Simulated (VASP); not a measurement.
# Quasiparticle energies of C (Diamond) in VASP, part 6 of 7

Wanted: how far GW moves the Kohn-Sham levels of C (Diamond). The cell has space group Fd-3m. The start is a cell from a database of measured crystal structures.

VASP 6.6.1, plane waves and PAW; the level of theory is named at each step.

So far, quasiparticle gap on the mesh (eV): step 4 (evGW0, evGW0 on LDA) 5.56; step 5 (evGW, evGW on LDA) 5.80.

### 6. QPGW0 (continued)

Level of this step: QPGW0 on LDA; plane waves and PAW (C_GW) (VASP).

Parts of OUTCAR (step 6):

```text
   NELECT =       8.0000    total number of electrons

 E-fermi :  11.8104

 QP shifts <psi_nk| G(iteration)W_0 |psi_nk>: iteration 1
 k-point   1 :       0.0000    0.0000    0.0000
  band No. DFT-energies  QP-energies  QP-e(diag)   sigma(DFT)    Z            occupation
      1     -11.5539     -13.1836     -13.1759     -13.7050       0.7540       2.0000
      2       9.7590       9.2998       9.3059       9.2104       0.8259       2.0000
      3       9.7590       9.2998       9.3059       9.2104       0.8259       2.0000
      4       9.7590       9.2998       9.3059       9.2104       0.8259       2.0000
      5      15.3056      16.5873      16.5997      16.8798       0.8220       0.0000
      6      15.3056      16.5873      16.5997      16.8798       0.8220       0.0000
      7      15.3056      16.5873      16.5997      16.8798       0.8220       0.0000
      8      23.3131      24.2068      24.2134      24.4846       0.7685       0.0000
    ...

     19      77.1430      77.1430      77.1430      77.1430       1.0000       0.0000
     20      77.1430      77.1430      77.1430      77.1430       1.0000       0.0000

 k-point   2 :       0.1250    0.0000    0.0000
  band No. DFT-energies  QP-energies  QP-e(diag)   sigma(DFT)    Z            occupation
      1     -11.1223     -12.7356     -12.7250     -13.2434       0.7556       2.0000
      2       7.3812       6.7113       6.7245       6.5780       0.8176       2.0000
      3       9.1117       8.5743       8.6244       8.5199       0.8234       2.0000
      4       9.1117       8.5743       8.6244       8.5199       0.8234       2.0000
      5      16.1597      17.4899      17.4989      17.7946       0.8191       0.0000
      6      16.1597      17.4899      17.4989      17.7946       0.8191       0.0000
      7      16.6053      17.8358      17.8517      18.1288       0.8181       0.0000
      8      23.6066      24.6152      24.6203      24.9263       0.7681       0.0000
    ...

     20      74.7981      74.7981      74.7981      74.7981       1.0000       0.0000

 QP shifts <psi_nk| G(iteration)W_0 |psi_nk>: iteration 2
 k-point   1 :       0.0000    0.0000    0.0000
  band No. DFT-energies  QP-energies  QP-e(diag)   sigma(DFT)    Z            occupation
      1     -13.1836     -13.5433     -13.5357     -13.6501       0.7548       2.0000
      2       9.2998       9.2327       9.2416       9.2296       0.8290       2.0000
      3       9.2998       9.2327       9.2416       9.2296       0.8290       2.0000
      4       9.2998       9.2327       9.2416       9.2296       0.8290       2.0000
      5      16.5873      16.6587      16.8032      16.8487       0.8261       0.0000
      6      16.5873      16.6587      16.8032      16.8487       0.8261       0.0000
      7      16.5873      16.6587      16.8032      16.8487       0.8261       0.0000
      8      24.2068      24.4080      24.4154      24.4769       0.7721       0.0000
    ...

 QP shifts <psi_nk| G(iteration)W_0 |psi_nk>: iteration 3
 k-point   1 :       0.0000    0.0000    0.0000
  band No. DFT-energies  QP-energies  QP-e(diag)   sigma(DFT)    Z            occupation
      1     -13.5433     -13.6264     -13.6194     -13.6441       0.7552       2.0000
      2       9.2327       9.1982       9.2069       9.2016       0.8298       2.0000
      3       9.2327       9.1982       9.2069       9.2016       0.8298       2.0000
      4       9.2327       9.1982       9.2069       9.2016       0.8298       2.0000
      5      16.6587      16.6633      16.8134      16.8458       0.8267       0.0000
      6      16.6587      16.6633      16.8134      16.8458       0.8267       0.0000
      7      16.6587      16.6633      16.8134      16.8458       0.8267       0.0000
      8      24.4080      24.4199      24.4263      24.4316       0.7729       0.0000
    ...

 QP shifts <psi_nk| G(iteration)W_0 |psi_nk>: iteration 4
 k-point   1 :       0.0000    0.0000    0.0000
  band No. DFT-energies  QP-energies  QP-e(diag)   sigma(DFT)    Z            occupation
      1     -13.6264     -13.6475     -13.6406     -13.6453       0.7551       2.0000
      2       9.1982       9.1753       9.1841       9.1812       0.8299       2.0000
      3       9.1982       9.1753       9.1841       9.1812       0.8299       2.0000
      4       9.1982       9.1753       9.1841       9.1812       0.8299       2.0000
      5      16.6633      16.6585      16.8024      16.8316       0.8267       0.0000
      6      16.6633      16.6585      16.8024      16.8316       0.8267       0.0000
      7      16.6633      16.6585      16.8024      16.8316       0.8267       0.0000
      8      24.4199      24.4039      24.4102      24.4074       0.7728       0.0000
    ...

[... 17 parts as in an earlier step ...]

[... 28 further parts left out ...]
```

This step gave:

```yaml
quasiparticle_gap_on_the_mesh: 5.568 eV
smallest_direct_quasiparticle_gap_on_the_mesh: 7.483 eV
```

QP gap by iteration, by row:

| iteration | gap (eV) | direct gap (eV) |
| --- | --- | --- |
| 1 | 5.348 | 7.287 |
| 2 | 5.503 | 7.426 |
| 3 | 5.545 | 7.465 |
| 4 | 5.568 | 7.483 |

GW takes the gap from 4.103 to 5.568 eV. That is +11 meV against evGW0 on LDA. The last pass still moved it by +22 meV. The value holds for 64 bands, ENCUTGW = 180 eV and this mesh, and isn't shown to be converged in them.

### 7. Orbitals for another starting point

This step: LDA; plane waves and PAW (C_GW) (VASP 6.6.1).

A hybrid converges faster from good orbitals, so a cheap LDA run writes WAVECAR first.

INCAR

```
SYSTEM = C
PREC = Accurate
ENCUT = 440
EDIFF = 1E-05
NELM = 100
ISMEAR = 0
SIGMA = 0.01
LREAL = .FALSE.
ALGO = Normal
GGA = CA
NBANDS = 10
LORBIT = 11
LWAVE = .TRUE.
LCHARG = .FALSE.
KPAR = 4
```

POSCAR

```
C
1.0
    0.0000000000      1.7833700000      1.7833700000
    1.7833700000      0.0000000000      1.7833700000
    1.7833700000      1.7833700000      0.0000000000
C
2
Direct
    0.7500000000      0.7500000000      0.7500000000
    0.5000000000      0.5000000000      0.5000000000
```

KPOINTS

```
Automatic mesh
0
Gamma
8 8 8
0 0 0
```

The projector-augmented-wave data sets are C_GW (LDA family, release 64).

Command:

```bash
$ mpirun -np 4 vasp_std
```

Log:

```text
[... set-up lines as in an earlier step ...]
 entering main loop
       N       E                     dE             d eps       ncg     rms          rms(c)
[... 8 cycles as in an earlier step ...]
DAV:   9    -0.202263916022E+02   -0.68294E-05   -0.20203E-05   662   0.453E-02
   1 F= -.20226392E+02 E0= -.20226392E+02  d E =-.189290E-23
 writing wavefunctions
```

It took 1.2 s on 4 MPI ranks of AMD EPYC 7R43, shared host; peak memory 0.3 GiB.

From OUTCAR (step 7):

```text
   NELECT =       8.0000    total number of electrons

 E-fermi :   9.8251

 k-point     1 :       0.0000    0.0000    0.0000
  band No.  band energies     occupation
      1     -11.5544      2.00000
      2       9.7585      2.00000
      3       9.7585      2.00000
      4       9.7585      2.00000
      5      15.3052      0.00000
      6      15.3052      0.00000
      7      15.3052      0.00000
      8      23.3121      0.00000
      9      28.7647      0.00000
    ...

  Total       -1.2849223     -1.2849223     -1.2849223      0.0000000      0.0000000     -0.0000000
  in kB     -181.4817967   -181.4817967   -181.4817967      0.0000000      0.0000000     -0.0000000
  external PRESSURE =    -181.4817967 kB  Pullay stress =       0.0000000 kB

  FREE ENERGIE OF THE ION-ELECTRON SYSTEM (eV)
  ---------------------------------------------------
  free  energy   TOTEN  =       -20.2263916022 eV

  energy  without entropy=      -20.2263916022  energy(sigma->0) =      -20.22639160

[... 11 parts as in an earlier step ...]

[... 7 further parts left out ...]
```

Numbers from this step:

```yaml
pressure: -18.15 GPa
```

The run ends at a pressure of -18.15 GPa.

### 8. Another starting point

This step: HSE06; plane waves and PAW (C_GW) (VASP 6.6.1).

To see how much the result owes to its start, the ground state is made again with HSE06. EDIFF is tight for accurate orbitals, and a narrow smearing avoids fractional occupations.

INCAR

```
SYSTEM = C
PREC = Accurate
ENCUT = 440
EDIFF = 1E-08
NELM = 100
ISMEAR = 0
SIGMA = 0.01
LREAL = .FALSE.
ALGO = Normal
LHFCALC = .TRUE.
AEXX = 0.25
GGA = PE
HFSCREEN = 0.2
LASPH = .TRUE.
NBANDS = 10
PRECFOCK = Fast
LORBIT = 11
LWAVE = .TRUE.
LCHARG = .FALSE.
KPAR = 4
```

POSCAR is that of step 7.

KPOINTS is that of step 7.

The run starts from files that an earlier step left in the folder.

Command:

```bash
$ mpirun -np 4 vasp_std
```

Log:

```text
[banner, memory and clock lines left out]
running    4 mpi-ranks, on    1 nodes
 distrk:  each k-point on    1 cores,    4 groups
 distr:  one band on    1 cores,    1 groups

 POSCAR found type information on POSCAR C
 POSCAR found :  1 types and       2 ions
|                                                                             |
|               ----> ADVICE to this user running VASP <----                  |
|                                                                             |
|     You enforced a specific xc type in the INCAR file but a different       |
|     [... a line on the potential file left out ...]
|     I HOPE YOU KNOW WHAT YOU ARE DOING!                                     |
|                                                                             |

 LDA part: xc-table for (Slater+PW92), standard interpolation
 found WAVECAR, reading the header
 POSCAR, INCAR and KPOINTS ok, starting setup
 FFT: planning ... GRIDC
 FFT: planning ... GRID_SOFT
 FFT: planning ... GRID
 reading WAVECAR
 the WAVECAR file was read successfully
 initial charge from wavefunction
 entering main loop
       N       E                     dE             d eps       ncg     rms          rms(c)
DAV:   1    -0.211061733935E+02   -0.21106E+02   -0.65766E-01   740   0.117E+01    0.497E-01
DAV:   2    -0.211087868672E+02   -0.26135E-02   -0.55755E-03   640   0.645E-01    0.322E-01
DAV:   3    -0.211080221951E+02    0.76467E-03   -0.33226E-04   680   0.217E-01    0.188E-01
DAV:   4    -0.211077756573E+02    0.24654E-03   -0.89039E-05   766   0.130E-01    0.110E-01
DAV:   5    -0.211076978907E+02    0.77767E-04   -0.25754E-05   810   0.709E-02    0.640E-02
DAV:   6    -0.211076742507E+02    0.23640E-04   -0.75916E-06   794   0.384E-02    0.375E-02
DAV:   7    -0.211076672672E+02    0.69835E-05   -0.24236E-06   760   0.215E-02    0.220E-02
DAV:   8    -0.211076654370E+02    0.18301E-05   -0.77942E-07   724   0.118E-02    0.130E-02
DAV:   9    -0.211076651432E+02    0.29386E-06   -0.26280E-07   716   0.663E-03    0.769E-03
DAV:  10    -0.211076651368E+02    0.63838E-08   -0.99051E-08   694   0.405E-03
   1 F= -.21107665E+02 E0= -.21107665E+02  d E =-.258261-101
 writing wavefunctions
```

Run time: 1.8 min. Hardware: 4 MPI ranks; peak memory 0.69 GiB; 7.2 min of CPU time.

OUTCAR, selected parts (step 8):

```text
   k-points           NKPTS =     29   k-points in BZ     NKDIM =    512   number of bands    NBANDS=     10

   NELECT =       8.0000    total number of electrons

  exchange ACFDT corr.  =         0.00000000  see jH, gK, PRB 81, 115126

 E-fermi :   9.5092

 k-point     1 :       0.0000    0.0000    0.0000
  band No.  band energies     occupation
      1     -14.1692      2.00000
      2       9.3596      2.00000
      3       9.3596      2.00000
      4       9.3596      2.00000
      5      16.3532      0.00000
      6      16.3532      0.00000
      7      16.3533      0.00000
      8      24.5999      0.00000
      9      30.2257      0.00000
    ...

 POSITION                                       TOTAL-FORCE (eV/Angst)
 -----------------------------------------------------------------------------------
      2.67505      2.67505      2.67505        -0.000000      0.000000      0.000000
      1.78337      1.78337      1.78337         0.000000     -0.000000     -0.000000
 -----------------------------------------------------------------------------------
    total drift:                                0.000000     -0.000000     -0.000000

  FREE ENERGIE OF THE ION-ELECTRON SYSTEM (eV)
  ---------------------------------------------------
  free  energy   TOTEN  =       -21.1076651368 eV

  energy  without entropy=      -21.1076651368  energy(sigma->0) =      -21.10766514

[... 8 parts as in an earlier step ...]

[... 8 further parts left out ...]
```

The PAW data sets were made with LDA, a small mismatch for this functional.

Numbers from this step:

```yaml
free_energy_toten: -21.11 eV
fermi_energy: 9.509 eV
gap_on_the_k_mesh: 5.297 eV
least_direct_gap_on_the_k_mesh: 6.994 eV
```

### 9. Empty bands, functional HSE06

The next step needs empty bands that the ground-state run didn't converge, so the Hamiltonian is diagonalised exactly for NBANDS bands, in a single step. LOPTICS writes the k-derivatives of the orbitals (WAVEDER), which give the long-wavelength limit of the screening.

INCAR

```
SYSTEM = C
PREC = Accurate
ENCUT = 440
ISMEAR = 0
SIGMA = 0.01
LREAL = .FALSE.
LHFCALC = .TRUE.
AEXX = 0.25
GGA = PE
HFSCREEN = 0.2
LASPH = .TRUE.
NBANDS = 64
PRECFOCK = Fast
ALGO = Exact
NELM = 1
LWAVE = .TRUE.
LCHARG = .FALSE.
LOPTICS = .TRUE.
NEDOS = 1000
CSHIFT = 0.1
```

POSCAR is that of step 8.

KPOINTS is that of step 8.

The WAVECAR or CHGCAR of an earlier step is read.

Command:

```bash
$ mpirun -np 4 vasp_std
```

Log:

```text
[banner, memory and clock lines left out]
running    4 mpi-ranks, on    1 nodes
[...]
[... a notice as in an earlier step ...]

 LDA part: xc-table for (Slater+PW92), standard interpolation
 found WAVECAR, reading the header
  number of bands has changed, file:    10 present:    64
  trying to continue reading WAVECAR, but it might fail
 POSCAR, INCAR and KPOINTS ok, starting setup
[...]
reading WAVECAR
 random initialization beyond band           10
 the WAVECAR file was read successfully
 initial charge from wavefunction
 entering main loop
       N       E                     dE             d eps       ncg     rms          rms(c)
DIA:   1    -0.211076654468E+02   -0.21108E+02    0.00000E+00     0   0.000E+00
   1 F= -.21107665E+02 E0= -.21107665E+02  d E =-.460567E-99
 writing wavefunctions
 optical routines
 imaginary and real dielectric function
 recalculating local potential from charge density
 direction            1
 direction            2
 direction            3
```

Run time: 4.4 min. Hardware: 4 MPI ranks; peak memory 0.79 GiB.

OUTCAR, selected parts (step 9):

```text
 POSITION                                       TOTAL-FORCE (eV/Angst)
 -----------------------------------------------------------------------------------
      2.67505      2.67505      2.67505         0.000000     -0.000000      0.000000
      1.78337      1.78337      1.78337         0.000000      0.000000     -0.000000
 -----------------------------------------------------------------------------------
    total drift:                               -0.000000     -0.000000     -0.000000

  FREE ENERGIE OF THE ION-ELECTRON SYSTEM (eV)
  ---------------------------------------------------
  free  energy   TOTEN  =       -21.1076654468 eV

  energy  without entropy=      -21.1076654468  energy(sigma->0) =      -21.10766545

[... 2 parts as in an earlier step ...]

[... 1 further part left out ...]
[key lines of the parts left out:]
E-fermi :   9.5079
```

### Going back to the frequency grid

The main run discussed here is from an earlier part, so its input isn't shown above.

The frequency grid of the run of evGW0 on LDA for C with 64 bands and a gap of 5.556 eV drew no warning, which doesn't mean that it is fine enough. The input set NOMEGA = 48 and nothing else about the grid, which reaches 346 eV with a spacing of 1.09 eV near 10 eV. Unless CSHIFT is set, fewer frequencies also mean a wider broadening of the response, and a wide broadening shifts the quasiparticle levels.

The rerun takes more frequencies, sets the end of the grid's dense part (OMEGAMAX), and fixes CSHIFT so that grid and broadening can be tested one at a time. After a fresh ground state and empty bands, the GW step runs with these changes:

```diff
-NOMEGA = 48
+NOMEGA = 384
+MAXMEM = 1400
+OMEGAMAX = 30
+CSHIFT = 0.2
```

MAXMEM only caps each rank's memory. The series that tests it:

| run | NOMEGA | OMEGAMAX (eV) | CSHIFT (eV) | spacing near 10 eV (eV) | gap (eV) | wall time |
| --- | --- | --- | --- | --- | --- | --- |
| first run | 48 | default | default | 1.09 | 5.556 | 7.6 min |
| the same again | 48 | default | default | 1.09 | 5.557 | 5.4 min |
| test | 192 | 30 | 0.4 | 0.31 | 5.547 | 5.6 min |
| test | 192 | 30 | 0.2 | 0.31 | 5.539 | 5.4 min |
| rerun | 384 | 30 | 0.2 | 0.15 | 5.540 | 5.8 min |

Doubling the grid from 192 to 384 points moves the gap by under 1 meV. Halving the broadening from 0.4 to 0.2 eV moves it by 8 meV. That leaves about 0.02 eV of doubt from the frequency integration. The first run was on 4 MPI ranks of AMD EPYC 7R43 (Zen 3), shared host. The new runs used another build of VASP 6.6.1, on 8 MPI ranks of AMD EPYC (Zen 3) in a virtual machine, shared host.

Each of these GW runs was repeated in this way:

| run | first gap (eV) | rerun (eV) | change (eV) | direct gap (eV) | NOMEGA | last doubling (eV) | wall time, on various hosts |
| --- | --- | --- | --- | --- | --- | --- | --- |
| evGW0 on LDA | 5.556 | 5.540 | -0.017 | 7.511 → 7.497 | 48 → 384 | 0.000 | 7.6 min (4 ranks) → 5.8 min (8 ranks) |
| evGW on LDA | 5.801 | 5.791 | -0.010 | 7.773 → 7.765 | 48 → 384 | 0.000 | 8.3 min (4 ranks) → 5.9 min (8 ranks) |
| QPGW0 on LDA | 5.568 | 5.502 | -0.065 | 7.483 → 7.338 | 48 → 384 | -0.003 | 33 min (4 ranks) → 18 min (4 ranks) |

The gaps move by -0.065 to -0.010 eV. The reruns' values replace the first ones, but for the doubts below. Any other number above that rests on the quasiparticle levels is still that of the coarse grid. Convergence in the bands, the response cutoff and the k mesh is a separate matter, which this test doesn't settle.

- QPGW0 on LDA. Iterated levels are sensitive to grid and broadening: over the finer runs of its series the gap ranges from 5.48 to 5.54 eV and the direct gap from 7.13 to 7.41 eV, so the rerun's is at least that uncertain.

[end of part 6 of 7]

[Lines on the potential files, build, host, timing and source positions are cut from VASP's logs without a mark.]

[Logs are printed without paths, hosts, clocks, repeated set-up lines and the standing remarks that a program may print on its own settings, such as how far it seeks lower states.]

[Hosts, paths, dates, database ids (printed as entryN), source tags and the programs' standing remarks are cut or masked in the printed files.]

[Pressures printed for these runs are not shown converged in the cutoff: they can be off by several GPa and have the wrong sign.]

[In band tables of VASP the shares of atoms and orbitals are scaled to a sum of 1 inside the atoms' spheres.]
